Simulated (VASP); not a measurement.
# GW on HfS2: a test of the settings

Aim: test the GW correction to the gap of HfS2. The starting structure is a cell with measured lattice constants from the literature and the atomic positions of a computed structure of the Materials Project. Cell and atoms stay as given.

Program: VASP 6.6.1. Level of theory: GW on LDA orbitals, with plane waves and PAW data sets made for GW. Results are calculated unless marked as measured.

### Step 1. Set-up

It takes space group P-3m1 (No. 164, trigonal). The conventional cell has a = 3.635 Å, b = 3.635 Å, c = 5.837 Å, α = 90.00°, β = 90.00°, γ = 120.00°. Hf has 6 S at 2.51 Å nearest. S has 3 Hf at 2.51 Å nearest. Farther neighbours and most contacts between anions are not listed.

As a file:

```xyz
3
Lattice="3.6350 0.0000 0.0000 -1.8175 3.1480 0.0000 0.0000 0.0000 5.8370" Properties=species:S:1:pos:R:3 pbc="T T T"
Hf    0.0000    0.0000    0.0000
S     0.0000    2.0987    1.3778
S     1.8175    1.0493    4.4592
```

### Step 2. G0W0 (response cutoff 100 eV, 4×4×2 mesh)

It reads the orbitals and their derivatives (WAVECAR and WAVEDER) of a run with the empty bands, which follows a ground-state run; neither is shown.

INCAR

```
SYSTEM = HfS2
PREC = Accurate
ENCUT = 330
ISMEAR = 0
SIGMA = 0.01
LREAL = .FALSE.
GGA = CA
NBANDS = 152
ALGO = EVGW0
NELMGW = 1
ENCUTGW = 100
NOMEGA = 40
PRECFOCK = Fast
NBANDSGW = 20
LWAVE = .FALSE.
LCHARG = .FALSE.
```

POSCAR

```
HfS2
1.0
    3.6349998516      0.0000000000      0.0000000000
   -1.8174999258      3.1480022142      0.0000000000
    0.0000000000      0.0000000000      5.8370000000
Hf S
1 2
Direct
    0.0000000000      0.0000000000      0.0000000000
    0.3333333333      0.6666666667      0.2360479500
    0.6666666667      0.3333333333      0.7639520500
```

KPOINTS

```
Automatic mesh
0
Gamma
4 4 2
0 0 0
```

PAW data sets: Hf_sv_GW and S_GW (LDA family, release 64).

On the command line:

```console
> mpirun -np 4 vasp_std
```

The log of the run:

```text
[banner, memory and clock lines left out]
running    4 mpi-ranks, on    1 nodes
 distrk:  each k-point on    4 cores,    1 groups
 distr:  one band on    1 cores,    4 groups

 POSCAR found type information on POSCAR HfS
 POSCAR found :  2 types and       3 ions
|                                                                             |
|           W    W    AA    RRRRR   N    N  II  N    N   GGGG   !!!           |
|           W    W   A  A   R    R  NN   N  II  NN   N  G    G  !!!           |
|           W    W  A    A  R    R  N N  N  II  N N  N  G       !!!           |
|           W WW W  AAAAAA  RRRRR   N  N N  II  N  N N  G  GGG   !            |
|           WW  WW  A    A  R   R   N   NN  II  N   NN  G    G                |
|           W    W  A    A  R    R  N    N  II  N    N   GGGG   !!!           |
|                                                                             |
|     The default for ENCUTGWSOFT is different in this version of VASP.       |
|     please manually set ENCUTGWSOFT =100 in the INCAR file.                 |
|                                                                             |

 LDA part: xc-table for (Slater(with rela. corr.)+CA(PZ))
 , standard interpolation
 found WAVECAR, reading the header
 POSCAR, INCAR and KPOINTS ok, starting setup
 FFT: planning ... GRIDC
 FFT: planning ... GRID_SOFT
 FFT: planning ... GRID
 reading WAVECAR
 the WAVECAR file was read successfully
 initial charge from wavefunction
 available memory per node:    185.12 GB, setting MAXMEM to    189565

 The Fermi energy was updated, please check that it is located mid-gap
 values below the HOMO (VB) or above the LUMO (CB) will cause erroneous energies
 E-fermi :   4.9428

 calculate exact exchange contribution
 the WAVEDER file was read successfully
|                                                                             |
|           W    W    AA    RRRRR   N    N  II  N    N   GGGG   !!!           |
|           W    W   A  A   R    R  NN   N  II  NN   N  G    G  !!!           |
|           W    W  A    A  R    R  N N  N  II  N N  N  G       !!!           |
|           W WW W  AAAAAA  RRRRR   N  N N  II  N  N N  G  GGG   !            |
|           WW  WW  A    A  R   R   N   NN  II  N   NN  G    G                |
|           W    W  A    A  R    R  N    N  II  N    N   GGGG   !!!           |
|                                                                             |
|     Automatic setting of frequency mesh for GW failed. Frequency mesh       |
|     properly not suitable for determining QP energies. Consider             |
|     increasing number of kpoints.                                           |
|                                                                             |

energies w=
    0.000    0.000    1.115    0.000    2.224    0.000    3.319    0.000
    4.397    0.000    5.454    0.000    6.488    0.000    7.498    0.000
    8.487    0.000    9.455    0.000   10.406    0.000   11.344    0.000
   12.273    0.000   13.199    0.000   14.126    0.000   15.060    0.000
   16.008    0.000   16.978    0.000   17.977    0.000   19.014    0.000
   20.101    0.000   21.249    0.000   22.475    0.000   23.795    0.000
   25.234    0.000   26.820    0.000   28.590    0.000   30.593    0.000
   32.891    0.000   35.575    0.000   38.767    0.000   42.649    0.000
   47.487    0.000   53.707    0.000   62.011    0.000   73.664    0.000
   91.181    0.000  120.386    0.000  178.510    0.000  349.024    0.000
 responsefunction array rank=     160
 LDA part: xc-table for (Slater(with rela. corr.)+CA(PZ))
 , standard interpolation

 min. memory requirement per mpi rank     99.7 MB, per node    398.7 MB

 allocating  10 responsefunctions rank=   160
 shmem allocating  40 responsefunctions rank=   160
 response function shared by NCSHMEM nodes    1
 Doing           10  frequencies on each core in blocks of           40
NQ=   1    0.0000    0.0000    0.0000,
|.........|.........|.........|.........|.........|.........|.........|.........
 performed        156000 updates of chi_q(r,r)
[... 3 lines left out ...]
 performed        458000 updates of chi_q(r,r)
 total number of BLAS operations         79.34 Gflops
NQ=   3    0.5000   -0.0000    0.0000,
|.........|.........|.........|.........|.........|.........|.........|.........
 performed        687000 updates of chi_q(r,r)
 total number of BLAS operations        126.26 Gflops
NQ=   4    0.2500    0.2500    0.0000,
|.........|.........|.........|.........|.........|.........|.........|.........
 performed        989000 updates of chi_q(r,r)
 total number of BLAS operations        179.91 Gflops
NQ=   5    0.0000    0.0000    0.5000,
|.........|.........|.........|.........|.........|.........|.........|.........
 performed       1145000 updates of chi_q(r,r)
 total number of BLAS operations        205.11 Gflops
NQ=   6    0.2500   -0.0000    0.5000,
|.........|.........|.........|.........|.........|.........|.........|.........
 performed       1447000 updates of chi_q(r,r)
 total number of BLAS operations        256.62 Gflops
NQ=   7    0.5000   -0.0000    0.5000,
|.........|.........|.........|.........|.........|.........|.........|.........
 performed       1676000 updates of chi_q(r,r)
 total number of BLAS operations        298.97 Gflops
NQ=   8    0.2500    0.2500    0.5000,
|.........|.........|.........|.........|.........|.........|.........|.........
 performed       1978000 updates of chi_q(r,r)
 total number of BLAS operations        360.83 Gflops
 resolving degeneracies of screened two electron integrals

 calculate QP shifts <psi_nk| G(iteration)W_0 |psi_nk>: iteration 1
 entering main loop
```

Run time: 41 s. Hardware: 4 MPI ranks of AMD EPYC 7R43, shared host; peak memory 0.54 GiB.

Lines that name or quote the potential files are left out of all logs, and their timing lines are given in words.

Parts of OUTCAR (step 2):

```text
ion  position               nearest neighbor table
   1  0.000  0.000  0.000-   2 2.51   3 2.51   2 2.51   3 2.51   3 2.51   2 2.51
   2  0.333  0.667  0.236-   1 2.51   1 2.51   1 2.51
   3  0.667  0.333  0.764-   1 2.51   1 2.51   1 2.51

  LATTYP: Found a hexagonal cell.
 ALAT       =     3.6349998516
 C/A-ratio  =     1.6057772320

 Subroutine GETGRP returns: Found 12 space group operations
 (whereof 12 operations were pure point group operations)

The static configuration has the point symmetry D_3d.

 Found      8 irreducible k-points:

   k-points           NKPTS =      8   k-points in BZ     NKDIM =     32   number of bands    NBANDS=    152

   dimension x,y,z NGX =    24 NGY =   24 NGZ =   36
   dimension x,y,z NGXF=    48 NGYF=   48 NGZF=   72

   ENCUT  =  330.0 eV  24.25 Ry    4.92 a.u.   5.38  5.38  8.65*2*pi/ulx,y,z

   NELECT =      24.0000    total number of electrons

  energy-cutoff  :      330.00
  volume of cell :       66.79
      direct lattice vectors                 reciprocal lattice vectors
     3.634999852  0.000000000  0.000000000     0.275103175  0.158830892  0.000000000
    -1.817499926  3.148002214  0.000000000     0.000000000  0.317661784  0.000000000
     0.000000000  0.000000000  5.837000000     0.000000000  0.000000000  0.171320884

 k-points in reciprocal lattice and weights: Automatic mesh
   0.00000000  0.00000000  0.00000000       0.031
   0.25000000 -0.00000000  0.00000000       0.188
   0.50000000 -0.00000000  0.00000000       0.094
   0.25000000  0.25000000  0.00000000       0.188
   0.00000000  0.00000000  0.50000000       0.031
   0.25000000 -0.00000000  0.50000000       0.188
   0.50000000 -0.00000000  0.50000000       0.094
   0.25000000  0.25000000  0.50000000       0.188

 E-fermi :   4.9428

 QP shifts <psi_nk| G(iteration)W_0 |psi_nk>: iteration 1
 for sc-GW calculations column KS-energies equals QP-energies in previous step
 and V_xc(KS)=  KS-energies - (<T + V_ion + V_H > + <T+V_H+V_ion>^1  + <V_x>^1)
 k-point   1 :       0.0000    0.0000    0.0000
  band No.  KS-energies  QP-energies   sigma(KS)   V_xc(KS)     V^pw_x(r,r')   Z            occupation Imag(sigma)
    ...
      9       1.3022       0.8623     -14.1538     -13.5758     -16.7407       0.7611       2.0000       0.4873
     10       4.3052       3.8853     -14.3954     -13.8502     -16.1758       0.7702       2.0000       0.2920
     11       4.3052       3.8853     -14.3954     -13.8502     -16.1758       0.7702       2.0000       0.2920
     12       4.4345       4.0280     -14.0358     -13.5056     -15.7596       0.7668       2.0000       0.2995
     13       6.1386       7.1939     -12.0239     -13.3718      -7.7966       0.7828       0.0000      -0.3868
     14       6.1386       7.1939     -12.0239     -13.3718      -7.7966       0.7828       0.0000      -0.3868
     15       7.0213       8.0143     -11.6158     -12.8938      -7.1161       0.7769       0.0000      -0.4598
     16       9.8614      10.5416      -9.3039     -10.1490      -4.9980       0.8048       0.0000      -0.4026
    ...

 k-point   2 :       0.2500   -0.0000    0.0000
  band No.  KS-energies  QP-energies   sigma(KS)   V_xc(KS)     V^pw_x(r,r')   Z            occupation Imag(sigma)
    ...
      9       1.6426       1.1479     -13.8584     -13.2109     -16.3361       0.7640       2.0000       0.4636
     10       1.6426       1.1479     -13.8584     -13.2109     -16.3361       0.7640       2.0000       0.4636
     11       3.2653       2.8422     -13.9597     -13.4099     -15.8213       0.7696       2.0000       0.3281
     12       4.0358       3.6349     -13.8371     -13.3128     -15.6504       0.7646       2.0000       0.3157
     13       5.9420       6.8293     -11.6382     -12.7723      -7.7307       0.7824       0.0000      -0.3524
     14       7.4484       8.5172     -12.4208     -13.7988      -7.8801       0.7756       0.0000      -0.4666
     15       7.8315       8.8831     -12.0246     -13.3784      -7.4068       0.7767       0.0000      -0.4974
     16       9.7866      10.8594     -11.9883     -13.3462      -7.7166       0.7901       0.0000      -0.4327
    ...

 k-point   3 :       0.5000   -0.0000    0.0000
  band No.  KS-energies  QP-energies   sigma(KS)   V_xc(KS)     V^pw_x(r,r')   Z            occupation Imag(sigma)
    ...
      9       1.7445       1.3116     -14.2050     -13.6357     -16.7327       0.7604       2.0000       0.4631
     10       1.8517       1.4063     -13.1690     -12.5856     -15.4635       0.7635       2.0000       0.4657
     11       2.5067       1.9208     -13.2035     -12.4356     -15.5615       0.7630       2.0000       0.4354
     12       3.0001       2.4492     -14.0330     -13.3148     -16.2639       0.7671       2.0000       0.3703
     13       5.6031       6.4070     -11.5474     -12.5747      -7.9113       0.7825       0.0000      -0.3177
     14       8.0959       9.2144     -12.3911     -13.8326      -7.4385       0.7759       0.0000      -0.5196
     15       8.1735       9.4201     -12.8585     -14.4769      -7.7439       0.7703       0.0000      -0.5530
     16      10.7636      11.7221     -10.9198     -12.1316      -6.1888       0.7909       0.0000      -0.5638
    ...

 k-point   4 :       0.2500    0.2500    0.0000
  band No.  KS-energies  QP-energies   sigma(KS)   V_xc(KS)     V^pw_x(r,r')   Z            occupation Imag(sigma)
    ...
      9       1.3259       0.7524     -13.6243     -12.8717     -16.2753       0.7621       2.0000       0.5101
     10       1.7974       1.2213     -13.1237     -12.3718     -15.5655       0.7662       2.0000       0.4784
     11       2.2170       1.7326     -13.9146     -13.2765     -16.3843       0.7591       2.0000       0.4482
     12       3.1365       2.6383     -13.7217     -13.0693     -15.8913       0.7637       2.0000       0.3749
     13       6.6799       7.6379     -11.8182     -13.0432      -7.6270       0.7821       0.0000      -0.4012
     14       7.6967       8.6890     -12.4953     -13.7749      -8.2005       0.7755       0.0000      -0.4575
     15       8.0609       9.2256     -12.5291     -14.0278      -7.6671       0.7771       0.0000      -0.5039
     16       9.5594      10.6731     -11.9271     -13.3425      -7.3944       0.7868       0.0000      -0.4971
    ...

[... 4 further parts left out ...]
```

G0W0 (response cutoff 100 eV, 4×4×2 mesh): the quasiparticle gap on this mesh is 2.269 eV, +1.252 eV from the LDA gap on the same points, with 152 bands.

### Step 3. G0W0 (response cutoff 160 eV, 4×4×2 mesh)

It reads the orbitals and their derivatives (WAVECAR and WAVEDER) of a run with the empty bands, which follows a ground-state run; neither is shown.

Changes to INCAR since step 2:

```diff
@@ -7,6 +7,6 @@
 GGA = CA
-NBANDS = 152
+NBANDS = 308
 ALGO = EVGW0
 NELMGW = 1
-ENCUTGW = 100
+ENCUTGW = 160
 NOMEGA = 40
```

POSCAR is that of step 2.

KPOINTS is that of step 2.

On the command line:

```console
> mpirun -np 4 vasp_std
```

The log of the run:

```text
[banner, memory and clock lines left out]
running    4 mpi-ranks, on    1 nodes
[...]
|                                                                             |
|           W    W    AA    RRRRR   N    N  II  N    N   GGGG   !!!           |
|           W    W   A  A   R    R  NN   N  II  NN   N  G    G  !!!           |
|           W    W  A    A  R    R  N N  N  II  N N  N  G       !!!           |
|           W WW W  AAAAAA  RRRRR   N  N N  II  N  N N  G  GGG   !            |
|           WW  WW  A    A  R   R   N   NN  II  N   NN  G    G                |
|           W    W  A    A  R    R  N    N  II  N    N   GGGG   !!!           |
|                                                                             |
|     The default for ENCUTGWSOFT is different in this version of VASP.       |
|     please manually set ENCUTGWSOFT =160 in the INCAR file.                 |
|                                                                             |

 LDA part: xc-table for (Slater(with rela. corr.)+CA(PZ))
[...]
total number of BLAS operations       1076.61 Gflops
NQ=   4    0.2500    0.2500    0.0000,
|.........|.........|.........|.........|.........|.........|.........|.........
 performed       2040000 updates of chi_q(r,r)
 total number of BLAS operations       1542.21 Gflops
NQ=   5    0.0000    0.0000    0.5000,
|.........|.........|.........|.........|.........|.........|.........|.........
 performed       2365000 updates of chi_q(r,r)
 total number of BLAS operations       1776.85 Gflops
NQ=   6    0.2500   -0.0000    0.5000,
|.........|.........|.........|.........|.........|.........|.........|.........
 performed       2986000 updates of chi_q(r,r)
 total number of BLAS operations       2260.90 Gflops
NQ=   7    0.5000   -0.0000    0.5000,
|.........|.........|.........|.........|.........|.........|.........|.........
 performed       3459000 updates of chi_q(r,r)
 total number of BLAS operations       2601.99 Gflops
NQ=   8    0.2500    0.2500    0.5000,
|.........|.........|.........|.........|.........|.........|.........|.........
 performed       4080000 updates of chi_q(r,r)
 total number of BLAS operations       3073.70 Gflops
 resolving degeneracies of screened two electron integrals

 calculate QP shifts <psi_nk| G(iteration)W_0 |psi_nk>: iteration 1
 entering main loop
[key lines of the parts left out:]
E-fermi :   4.9428
```

The job ended after 95 s (4 MPI ranks; peak memory 0.9 GiB; 6.1 min of CPU time).

OUTCAR, selected parts (step 3):

```text
 QP shifts <psi_nk| G(iteration)W_0 |psi_nk>: iteration 1
 for sc-GW calculations column KS-energies equals QP-energies in previous step
 and V_xc(KS)=  KS-energies - (<T + V_ion + V_H > + <T+V_H+V_ion>^1  + <V_x>^1)
 k-point   1 :       0.0000    0.0000    0.0000
  band No.  KS-energies  QP-energies   sigma(KS)   V_xc(KS)     V^pw_x(r,r')   Z            occupation Imag(sigma)
    ...
      9       1.3022       0.6537     -14.4298     -13.5758     -16.7407       0.7593       2.0000       0.4839
     10       4.3052       3.6325     -14.7267     -13.8502     -16.1758       0.7676       2.0000       0.2933
     11       4.3052       3.6325     -14.7267     -13.8502     -16.1758       0.7676       2.0000       0.2933
     12       4.4345       3.7880     -14.3515     -13.5056     -15.7596       0.7642       2.0000       0.3001
     13       6.1386       7.0392     -12.2190     -13.3718      -7.7966       0.7813       0.0000      -0.3865
     14       6.1386       7.0392     -12.2190     -13.3718      -7.7966       0.7813       0.0000      -0.3865
     15       7.0213       7.8627     -11.8087     -12.8938      -7.1161       0.7754       0.0000      -0.4593
     16       9.8614      10.3911      -9.4896     -10.1490      -4.9980       0.8033       0.0000      -0.4009
    ...

[... 1 part as in an earlier step ...]

[... 2 further parts left out ...]
[key lines of the parts left out:]
E-fermi :   4.9428
```

G0W0 (response cutoff 160 eV, 4×4×2 mesh): the quasiparticle gap on this mesh is 2.360 eV, +1.344 eV from the LDA gap on the same points, with 308 bands.

### Going back to the frequency grid

The log of the run of step 3 flags a fault:

```text
 -----------------------------------------------------------------------------
|                                                                             |
|           W    W    AA    RRRRR   N    N  II  N    N   GGGG   !!!           |
|           W    W   A  A   R    R  NN   N  II  NN   N  G    G  !!!           |
|           W    W  A    A  R    R  N N  N  II  N N  N  G       !!!           |
|           W WW W  AAAAAA  RRRRR   N  N N  II  N  N N  G  GGG   !            |
|           WW  WW  A    A  R   R   N   NN  II  N   NN  G    G                |
|           W    W  A    A  R    R  N    N  II  N    N   GGGG   !!!           |
|                                                                             |
|     Automatic setting of frequency mesh for GW failed. Frequency mesh       |
|     properly not suitable for determining QP energies. Consider             |
|     increasing number of kpoints.                                           |
|                                                                             |
 -----------------------------------------------------------------------------
```

The input set NOMEGA = 40 and nothing else about the grid, which reaches 349 eV with a spacing of 0.95 eV near 10 eV. Its first step, 1.11 eV, is too large beside a starting gap of 1.02 eV. The warning suggests more k points, but the grid itself can be refined on the same mesh. A coarse grid also brings a wide broadening, because the default CSHIFT goes as OMEGAMAX/NOMEGA, and that shifts the quasiparticle levels.

The cure is more frequencies, with the end of the grid's dense part (OMEGAMAX) set by hand. CSHIFT is fixed as well, or the broadening would change with every grid. After a fresh ground state and empty bands, the GW step runs with these changes:

```diff
-NOMEGA = 40
+NOMEGA = 384
+MAXMEM = 1400
+OMEGAMAX = 30
+CSHIFT = 0.2
```

MAXMEM only caps each rank's memory. Started by `mpirun -np 7 vasp_std`, it gives these band edges in OUTCAR:

```text
 k-point   1 :       0.0000    0.0000    0.0000
  band No.  KS-energies  QP-energies   sigma(KS)   V_xc(KS)     V^pw_x(r,r')   Z            occupation Imag(sigma)
    ...
     12       4.4345       3.9291     -14.1904     -13.5056     -15.7596       0.7380       2.0000       0.0321
    ...
 k-point   7 :       0.5000    0.0000    0.5000
  band No.  KS-energies  QP-energies   sigma(KS)   V_xc(KS)     V^pw_x(r,r')   Z            occupation Imag(sigma)
    ...
     13       5.4510       5.9689     -11.7603     -12.4477      -7.6374       0.7533       0.0000      -0.0448
```

One finer run alone wouldn't show convergence, so it is part of a series:

| run | NOMEGA | OMEGAMAX (eV) | CSHIFT (eV) | spacing near 10 eV (eV) | grid warning | gap (eV) | wall time |
| --- | --- | --- | --- | --- | --- | --- | --- |
| first run | 40 | default | default | 0.95 | yes | 2.360 | 95 s |
| the same again | 40 | default | default | 0.95 | yes | 2.360 | 1.7 min |
| test | 192 | 30 | 0.4 | 0.31 | no | 2.063 | 2.5 min |
| test | 192 | 30 | 0.2 | 0.31 | no | 2.042 | 2.4 min |
| rerun | 384 | 30 | 0.2 | 0.15 | no | 2.040 | 3.6 min |

Doubling the grid from 192 to 384 points moves the gap by 2 meV, and the warning is gone. Halving the broadening from 0.4 to 0.2 eV moves it by 21 meV. So the frequency integration is now good to about 0.02 eV. The first run was on 4 MPI ranks of AMD EPYC 7R43 (Zen 3), shared host. The new runs used another build of VASP 6.6.1, on 7 MPI ranks of AMD EPYC (Zen 4) in a virtual machine, shared host.

Each of these GW runs was repeated in this way:

| run | first gap (eV) | rerun (eV) | change (eV) | direct gap (eV) | NOMEGA | last doubling (eV) | wall time, on various hosts |
| --- | --- | --- | --- | --- | --- | --- | --- |
| G0W0 on LDA, 152 bands, ENCUTGW 100 eV (step 2) | 2.269 | 1.949 | -0.320 | 3.166 → 2.811 | 40 → 384 | -0.002 | 41 s (4 ranks) → 30 s (8 ranks) |
| G0W0 on LDA, 308 bands, ENCUTGW 160 eV (step 3) | 2.360 | 2.040 | -0.320 | 3.251 → 2.896 | 40 → 384 | -0.002 | 95 s (4 ranks) → 3.6 min (7 ranks) |

The coarse grids put every gap about 0.32 eV too high. The reruns' values replace them. Differences between these gaps change by up to 0.000 eV. Anything else that rests on VASP's first quasiparticle levels still carries the first grid's error. The reruns keep the bands, response cutoff and k mesh of the first, so they say nothing about convergence in those.

(Continued in part 2 of 3.)

[Lines on the potential files, build, host, timing and source positions are cut from VASP's logs without a mark.]

[Logs are printed without paths, hosts, clocks, repeated set-up lines and the standing remarks that a program may print on its own settings, such as how far it seeks lower states.]

[Hosts, paths, dates, database ids (printed as entryN), source tags and the programs' standing remarks are cut or masked in the printed files.]
